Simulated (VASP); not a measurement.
PbS: G0W0 quasiparticle levels with LDA

PbS:

```
CELL_PARAMETERS angstrom
2.11266 1.21975 3.45192
-2.11266 1.21975 3.45192
0.00000 -2.43949 3.45192
ATOMIC_POSITIONS crystal
Pb 0.98057 0.98057 0.98057
S 0.47504 0.47504 0.47504
```

The cell is a database's computed one.

- Program: VASP 6.6.1
- Task: G0W0 quasiparticle levels
- Functional: LDA
- Potentials or basis: VASP PAW LDA potentials, release 64 (Pb_d_GW, S_GW)
- Cutoff: 450 eV
- k mesh: 4 × 4 × 4
- Occupations: gaussian, width 0.01 eV
- Spin: no spin polarisation
- GW scheme: G0W0
- GW iterations: 1
- Cutoff of the response function: 100
- Frequency points: 50
- Empty bands: 121
- Further INCAR settings: ALGO = EVGW0; EDIFF = 1e-08; NBANDS = 132

| Property | Result |
| --- | --- |
| Band gap on the k mesh, mean-field level | 0.30 eV, direct |
| Quasiparticle gap | 1.26 eV |
| Least direct quasiparticle gap | 1.26 eV |

Mean-field levels at points of the mesh, in eV from the valence-band top:
```
           k point  band 9  band 10  band 11  band 12  band 13  band 14
(0.00, 0.00, 0.00)   -2.03    -2.03    -2.02     5.01     5.03     5.03
(0.50, 0.00, 0.00)   -1.64    -1.64     0.00     0.30     1.92     1.92
(0.50, 0.50, 0.00)   -5.03    -3.29    -3.29     3.82     5.41     5.51
(0.50, 0.50, 0.50)   -1.64    -1.64    -0.04     0.35     1.91     1.91
```

Run time: 7.6 min on 1 thread of Intel(R) Xeon(R) Platinum 8259CL CPU @ 2.50GHz (Skylake/Cascade Lake) (shared host), peak memory 0.57 GiB.

Caveat: the k mesh is coarse (spacing up to 0.46 Å⁻¹), so the values aren't converged; screening cutoff and mesh are small and nothing is extrapolated, so the quasiparticle values aren't converged; spin-orbit coupling is left out, which as a rule narrows the gap of such compounds by several tenths of an eV. A k mesh can miss the band edges.

Follow-up:

The output of the VASP run above holds a warning:

```
Automatic setting of frequency mesh for GW failed. Frequency mesh
properly not suitable for determining QP energies. Consider
increasing number of kpoints.
```

The frequency grid, with NOMEGA = 50 and OMEGAMAX left to VASP, is too coarse for a Kohn–Sham gap of 0.30 eV. The warning speaks of k-points, but it appears when OMEGAMAX/NOMEGA is more than about half the Kohn–Sham gap, and a denser frequency grid ends it on the same k mesh.

The run was repeated with these lines in the INCAR, all else as before:

```
NOMEGA = 224
OMEGAMAX = 30
```

The warning no longer appears. A third run, with NOMEGA = 336, tests whether that is enough.

|  | first run | second run | third run |
| --- | --- | --- | --- |
| quasiparticle gap (eV) | 1.26 | 0.63 | 0.62 |

The coarse grid made the gap 0.63 eV wider than the second run's. Refining further moves it by only 0.01 eV, so about 0.62 eV is the value to keep from these settings. The k mesh, the bands and the response cutoff are unchanged, so this says nothing about their convergence.

All runs used VASP 6.6.1, the later ones in a build with local bug fixes that don't change this comparison. The second took 6.4 min on one core of an Intel Xeon 6975P-C, on a shared host.

The calculation was launched with:

```sh
cat potpaw_LDA.64/Pb_d_GW/POTCAR potpaw_LDA.64/S_GW/POTCAR > POTCAR
cp INCAR.step1 INCAR
mpirun -np 1 vasp_std > vasp.out
cp INCAR.step2 INCAR
mpirun -np 1 vasp_std > vasp.out
cp INCAR.step3 INCAR
mpirun -np 1 vasp_std > vasp.out
```
